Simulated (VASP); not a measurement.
# LuAlN2 (P4/mmm) in VASP: G0W0 quasiparticle levels with PBE

Aim: the G0W0 quasiparticle levels of LuAlN2 with PBE.

Program: VASP 6.6.1. These are calculated values, not measurements. Logs are shortened: lines on timing, memory, paths and dates and some standing lists are left out, and cuts for length are marked.

### 1 The cell of the first run

It takes space group P4/mmm (No. 123, tetragonal). Conventional cell: a = 3.171 Å, b = 3.171 Å, c = 4.478 Å, α = 90.00°, β = 90.00°, γ = 90.00°. Within 3.0 Å of Al (site symmetry 4/mmm) lie 6 N at 2.24 Å. N (site symmetry 4/mmm) has 2 Al at 2.24 Å and 4 Lu at 2.24 Å within 3.0 Å. Within 3.0 Å of N (site symmetry 4/mmm) lie 2 Lu at 2.24 Å and 4 Al at 2.24 Å. Within 3.0 Å of Lu (site symmetry 4/mmm) lie 6 N at 2.24 Å.

### 2 G0W0 quasiparticle levels, PBE

POSCAR

```
LuAlN2
1.0
    3.1709141839      0.0000000000      0.0000000000
    0.0000000000      3.1709141839      0.0000000000
    0.0000000000      0.0000000000      4.4782944401
Al N Lu
1 2 1
Direct
    0.0000000000      0.0000000000      0.0000000000
    0.0000000000      0.0000000000      0.5000000000
    0.5000000000      0.5000000000      0.0000000000
    0.5000000000      0.5000000000      0.5000000000
```

INCAR.step1

```
PREC = Accurate
ENCUT = 500
EDIFF = 1E-8
ISMEAR = 0
SIGMA = 0.01
LREAL = False
LASPH = True
NELM = 100
ALGO = Normal
LWAVE = True
LCHARG = False
GGA = PE
```

INCAR.step2

```
PREC = Accurate
ENCUT = 500
EDIFF = 1E-8
ISMEAR = 0
SIGMA = 0.01
LREAL = False
LASPH = True
NELM = 1
ALGO = Exact
LWAVE = True
LCHARG = False
GGA = PE
NBANDS = 153
LOPTICS = True
ISTART = 1
```

INCAR.step3

```
PREC = Accurate
ENCUT = 500
EDIFF = 1E-8
ISMEAR = 0
SIGMA = 0.01
LREAL = False
LASPH = True
ALGO = EVGW0
LWAVE = False
LCHARG = False
GGA = PE
NELMGW = 1
NBANDS = 153
ENCUTGW = 120.0
NOMEGA = 48
PRECFOCK = Fast
ISTART = 1
NBANDSGW = 27
```

KPOINTS

```
Automatic mesh
0
Gamma
  4 4 4
```

Potentials or basis: VASP PAW PBE potentials, release 64 (Al_GW, N_GW, Lu).

On the command line:

```console
> cat potpaw_PBE.64/Al_GW/POTCAR potpaw_PBE.64/N_GW/POTCAR potpaw_PBE.64/Lu/POTCAR > POTCAR
> cp INCAR.step1 INCAR
> mpirun -np 1 vasp_std > vasp.out
> cp INCAR.step2 INCAR
> mpirun -np 1 vasp_std > vasp.out
> cp INCAR.step3 INCAR
> mpirun -np 1 vasp_std > vasp.out
```

OUTCAR:

```text
PREC = Accurate
   ENCUT = 500
   EDIFF = 1E-8
   ISMEAR = 0
   LREAL = False
   LASPH = True
   GGA = PE
   NELMGW = 1
   ENCUTGW = 120.0
   PRECFOCK = Fast
   ISTART = 1

 ion  position               nearest neighbor table
   1  0.000  0.000  0.000-   4 3.17   4 3.17   4 3.17   4 3.17   4 3.17   4 3.17   4 3.17   4 3.17

   2  0.000  0.000  0.500-   4 2.24   4 2.24   4 2.24   4 2.24
   3  0.500  0.500  0.000-   4 2.24   4 2.24
   4  0.500  0.500  0.500-   3 2.24   3 2.24   2 2.24   2 2.24   2 2.24   2 2.24   1 3.17   1 3.17
                             1 3.17   1 3.17   1 3.17   1 3.17   1 3.17   1 3.17

  LATTYP: Found a simple tetragonal cell.
 ALAT       =     3.1709141839
 C/A-ratio  =     1.4123038910

  Lattice vectors:

 A1 = (   3.1709141839,   0.0000000000,   0.0000000000)
 A2 = (   0.0000000000,   3.1709141839,   0.0000000000)
 A3 = (   0.0000000000,   0.0000000000,   4.4782944401)

Analysis of symmetry for initial positions (statically):
=====================================================================
 Subroutine PRICEL returns:
 Original cell was already a primitive cell.

 Routine SETGRP: Setting up the symmetry group for a
 simple tetragonal supercell.

 Subroutine GETGRP returns: Found 16 space group operations
 (whereof 16 operations were pure point group operations)
 out of a pool of 16 trial point group operations.

The static configuration has the point symmetry D_4h.

Analysis of symmetry for dynamics (positions and initial velocities):
=====================================================================
 Subroutine PRICEL returns:
 Original cell was already a primitive cell.

 Routine SETGRP: Setting up the symmetry group for a
 simple tetragonal supercell.

 Subroutine GETGRP returns: Found 16 space group operations
 (whereof 16 operations were pure point group operations)
 out of a pool of 16 trial point group operations.

The dynamic configuration has the point symmetry D_4h.

 Subroutine INISYM returns: Found 16 space group operations
 (whereof 16 operations are pure point group operations),
 and found     1 'primitive' translations

----------------------------------------------------------------------------------------

                                     Primitive cell

  volume of cell :      45.0279

  direct lattice vectors                    reciprocal lattice vectors
     3.170914184  0.000000000  0.000000000     0.315366466  0.000000000  0.000000000
     0.000000000  3.170914184  0.000000000     0.000000000  0.315366466  0.000000000
     0.000000000  0.000000000  4.478294440     0.000000000  0.000000000  0.223299297

  length of vectors
     3.170914184  3.170914184  4.478294440     0.315366466  0.315366466  0.223299297

  position of ions in fractional coordinates (direct lattice)
     0.000000000  0.000000000  0.000000000
     0.000000000  0.000000000  0.500000000
     0.500000000  0.500000000  0.000000000
     0.500000000  0.500000000  0.500000000

  ion indices of the primitive-cell ions
   primitive index   ion index
                 1           1
                 2           2
                 3           3
                 4           4

----------------------------------------------------------------------------------------

 KPOINTS: Automatic mesh

Automatic generation of k-mesh.
 Grid dimensions read from file:
 generate k-points for:    4    4    4

 Generating k-lattice:

  Cartesian coordinates                     Fractional coordinates (reciprocal lattice)
     0.078841616  0.000000000  0.000000000     0.250000000  0.000000000  0.000000000
     0.000000000  0.078841616  0.000000000     0.000000000  0.250000000  0.000000000
     0.000000000  0.000000000  0.055824824     0.000000000  0.000000000  0.250000000

  Length of vectors
     0.078841616  0.078841616  0.055824824

  Shift w.r.t. Gamma in fractional coordinates (k-lattice)
     0.000000000  0.000000000  0.000000000

 Subroutine IBZKPT returns following result:
 ===========================================

 Found     18 irreducible k-points:

 Following reciprocal coordinates:
            Coordinates               Weight
  0.000000  0.000000  0.000000      1.000000
  0.250000  0.000000  0.000000      4.000000
  0.500000  0.000000  0.000000      2.000000
  0.250000  0.250000  0.000000      4.000000
  0.500000  0.250000  0.000000      4.000000
  0.500000  0.500000  0.000000      1.000000
[... 10 lines left out ...]
  0.500000  0.250000  0.500000      4.000000
  0.500000  0.500000  0.500000      1.000000
   k-points           NKPTS =     18   k-points in BZ     NKDIM =     64   number of bands    NBANDS=    153
   number of dos      NEDOS =    301   number of ions     NIONS =      4
   total plane-waves  NPLWV =  20736
   dimension x,y,z NGX =    24 NGY =   24 NGZ =   36
   dimension x,y,z NGXF=    48 NGYF=   48 NGZF=   72
   ions per type =               1   2   1
   NGX,Y,Z   is equivalent  to a cutoff of  12.58, 12.58, 13.36 a.u.
   NGXF,Y,Z  is equivalent  to a cutoff of  25.17, 25.17, 26.73 a.u.
 SYSTEM =  unknown system
   PREC   = accura    normal or accurate (medium, high low for compatibility)
   ISTART =      1    job   : 0-new  1-cont  2-samecut
   ICHARG =      0    charge: 1-file 2-atom 10-const
   ISPIN  =      1    spin polarized calculation?
   LNONCOLLINEAR =      F non collinear calculations
   LSORBIT =      F    spin-orbit coupling
   LASPH  =      T    aspherical Exc in radial PAW
   ENCUT  =  500.0 eV  36.75 Ry    6.06 a.u.   5.78  5.78  8.16*2*pi/ulx,y,z
   NELM   =     60;   NELMIN=  2; NELMDL=  0     # of ELM steps
   EDIFF  = 0.1E-07   stopping-criterion for ELM
   LREAL  =      F    real-space projection
   EDIFFG = 0.1E-06   stopping-criterion for IOM
   NSW    =      0    number of steps for IOM
   IBRION =     -1    ionic relax: 0-MD 1-quasi-New 2-CG
   NFREE  =      0    steps in history (QN), initial steepest desc. (CG)
   ISIF   =      0    stress and relaxation
   ISYM   =      3    0-nonsym 1-usesym 2-fastsym
   POTIM  = 0.5000    time-step for ionic-motion
   TEBEG  =    0.0;   TEEND  =   0.0 temperature during run
   PSTRESS=    0.0 pullay stress
   NELECT =      38.0000    total number of electrons
   NUPDOWN=      -1.0000    fix difference up-down
   EMIN   =  10.00;   EMAX   =-10.00  energy-range for DOS
   EFERMI =   0.00;   METHOD = LEGACY
   ISMEAR =     0;   SIGMA  =   0.01  broadening in eV -4-tet -1-fermi 0-gaus
   EFERMI_NEDOS =   21; number of points for ismear=-14 and -15
   IALGO  =     38    algorithm
   IMIX   =      4    mixing-type and parameters
     AMIX     =   0.40;   BMIX     =  1.00
     AMIX_MAG =   1.60;   BMIX_MAG =  1.00
  volume/ion in A,a.u.               =      11.26        75.97
  Fermi-wavevector in a.u.,A,eV,Ry     =   1.547066  2.923531 32.564361  2.393413
  Thomas-Fermi vector in A             =   2.652212
   LORBIT       =      0    0 simple, 1 ext, 2 COOP (PROOUT), +10 PAW based schemes
   GGA     = PE    functional components
   LHFCALC =     T    Hartree Fock is set to
   PRECFOCK=fast      Normal, Fast or Accurate (Low or Medium for compatibility)
   ENCUT4O =  -1.0   cutoff for four orbital integrals eV
   NKREDX  =     1    reduce k-point grid by
   NKREDY  =     1    reduce k-point grid by
   NKREDZ  =     1    reduce k-point grid by
   AEXX    =    1.0000 exact exchange contribution
   HFSCREEN=    0.0000 screening length (either q_TF or 0.3 A-1)
   HFSCREENC=   0.0000 screening length for correlation (either q_TF or 0.3 A-1)
   ENCUTFOCK=  -1.0 apply spherical cutoff to Coloumb kernel
   IVDW    =     0    specifies the selected vdW correction
   LEPSILON=     F    determine dielectric tensor
   LRPA    =     F    only Hartree local field effects (RPA)
   LRPAFORCE           =     F    calculate RPA forces
   ENCUTGW             = 120.0    cutoff for response function in eV
   ENCUTGWSOFT         =  96.0    soft cutoff for Coulomb kernel in GW response function in eV
   ENCUTLF             =  -1.0    cutoff for local field effects
   NELMGW              =     1    number of iterations in solving QP/BSE equation
   NELMHF              =     1    number of iterations in the inner HF iteration
   NKREDLFX            =     1    NKREDLFY  =   1   NKREDLFZ  =   1
 non-spin polarized calculation
 Gauss-broadening in eV      SIGMA  =   0.01
  energy-cutoff  :      500.00
  volume of cell :       45.03
 maximum number of plane-waves:      1176
 NGX is ok and might be reduce to    24
  NGX = 14; NGY = 14; NGZ = 20
   NGX = 11   NGY = 11   NGZ = 17
 maximum number of plane-waves:       140
 NGX is ok and might be reduce to    14

 QP shifts <psi_nk| G(iteration)W_0 |psi_nk>: iteration 1
 for sc-GW calculations column KS-energies equals QP-energies in previous step
 and V_xc(KS)=  KS-energies - (<T + V_ion + V_H > + <T+V_H+V_ion>^1  + <V_x>^1)

 k-point   1 :       0.0000    0.0000    0.0000
  band No.  KS-energies  QP-energies   sigma(KS)   V_xc(KS)     V^pw_x(r,r')   Z            occupation Imag(sigma)

      1     -48.4574     -49.1317     -23.6355     -22.5740     -36.4049       0.6351       2.0000       2.5994
      2     -19.4582     -21.1877     -22.6343     -20.3265     -28.7569       0.7494       2.0000       0.8883
      3     -19.0691     -20.7355     -22.9586     -20.7252     -29.0012       0.7461       2.0000       0.7799
      4     -19.0691     -20.7355     -22.9586     -20.7252     -29.0012       0.7461       2.0000       0.7799
      5      -9.9371     -10.9259     -16.3784     -14.9680     -24.5122       0.7010       2.0000       1.6136
      6      -7.9545      -8.8983     -18.0223     -16.6960     -25.8770       0.7116       2.0000       1.3407
[... 19 lines left out ...]
     26      13.3122      13.8373      -9.6076     -10.2589      -4.5700       0.8062       0.0000      -0.3508
     27      13.9942      15.0302     -12.1131     -13.3953      -7.1398       0.8080       0.0000      -0.3127

 k-point   2 :       0.2500    0.0000    0.0000
  band No.  KS-energies  QP-energies   sigma(KS)   V_xc(KS)     V^pw_x(r,r')   Z            occupation Imag(sigma)

      1     -48.4394     -49.1163     -23.6523     -22.5888     -36.4114       0.6365       2.0000       2.5992
      2     -19.5398     -21.1836     -22.4736     -20.2566     -28.8016       0.7414       2.0000       0.8938
      3     -19.4114     -21.1375     -22.6838     -20.3850     -28.7847       0.7508       2.0000       0.8671
      4     -19.0100     -20.6808     -23.0106     -20.7756     -29.0117       0.7476       2.0000       0.7536
      5      -9.2466     -10.2184     -16.7913     -15.4101     -24.7388       0.7036       2.0000       1.5018
      6      -7.4498      -8.3957     -18.4364     -17.1190     -26.0675       0.7180       2.0000       1.2522
[... 487 lines left out ...]
 k-point  18 :       0.5000    0.5000    0.5000
  band No.  KS-energies  QP-energies   sigma(KS)   V_xc(KS)     V^pw_x(r,r')   Z            occupation Imag(sigma)

      1     -48.3859     -49.0780     -23.7073     -22.6326     -36.4307       0.6440       2.0000       2.5967
      2     -19.6808     -21.3735     -22.4614     -20.1888     -28.7134       0.7448       2.0000       0.9040
      3     -19.6808     -21.3735     -22.4614     -20.1888     -28.7134       0.7448       2.0000       0.9040
      4     -19.3771     -21.0361     -22.6466     -20.4181     -28.8561       0.7444       2.0000       0.8302
      5      -8.1788      -9.1360     -17.9288     -16.5778     -25.8429       0.7086       2.0000       1.3466
      6      -6.9350      -7.8230     -18.6351     -17.3944     -26.1382       0.7158       2.0000       1.1960
[... 19 lines left out ...]
     26      15.7522      17.3126     -14.6913     -16.6627      -9.8754       0.7915       0.0000      -0.3470
     27      15.8837      17.4802     -14.1442     -16.1701      -8.7906       0.7880       0.0000      -0.5649
```

Run time: 34 min. Hardware: 1 thread of Intel Xeon 8259CL, shared host; peak memory 0.72 GiB.

What came out:

- Quasiparticle gap: 1.60 eV
- Least direct quasiparticle gap: 1.60 eV
- Band gap of the starting levels on the mesh: 0.51 eV
- Least direct gap of the starting levels on the mesh: 0.51 eV

Caveat: the k points lie up to 0.50 Å⁻¹ apart; screening cutoff and mesh are small and nothing is extrapolated, so the quasiparticle values aren't converged; spin-orbit coupling is left out, which moves the levels of the heavy elements.

A second look at the settings:

There is a warning in the output of the VASP run above:

```
Automatic setting of frequency mesh for GW failed. Frequency mesh
properly not suitable for determining QP energies. Consider
increasing number of kpoints.
```

The frequency grid, with NOMEGA = 48 and OMEGAMAX left to VASP, is too coarse for a Kohn–Sham gap of 0.51 eV. The warning speaks of k-points, but it appears when OMEGAMAX/NOMEGA is more than about half the Kohn–Sham gap, and a denser frequency grid ends it on the same k mesh.

So the calculation was run again with these lines in the INCAR, and nothing else changed:

```
NOMEGA = 128
OMEGAMAX = 30
```

The warning no longer appears. A third run, with NOMEGA = 224, tests whether that is enough.

|  | first run | second run | third run |
| --- | --- | --- | --- |
| quasiparticle gap (eV) | 1.60 | 1.36 | 1.33 |
| least direct quasiparticle gap (eV) | 1.60 | 1.37 | 1.33 |

The coarse grid made the gap 0.24 eV wider than the second run's. Refining further moves it by only 0.03 eV, so about 1.33 eV is the value to keep from these settings. The k mesh, the bands and the response cutoff are unchanged, so this says nothing about their convergence.

All runs used VASP 6.6.1, the later ones in a build with local bug fixes that don't change this comparison. The second took 14 min on one core of an Intel Xeon 6975P-C, on a shared host.
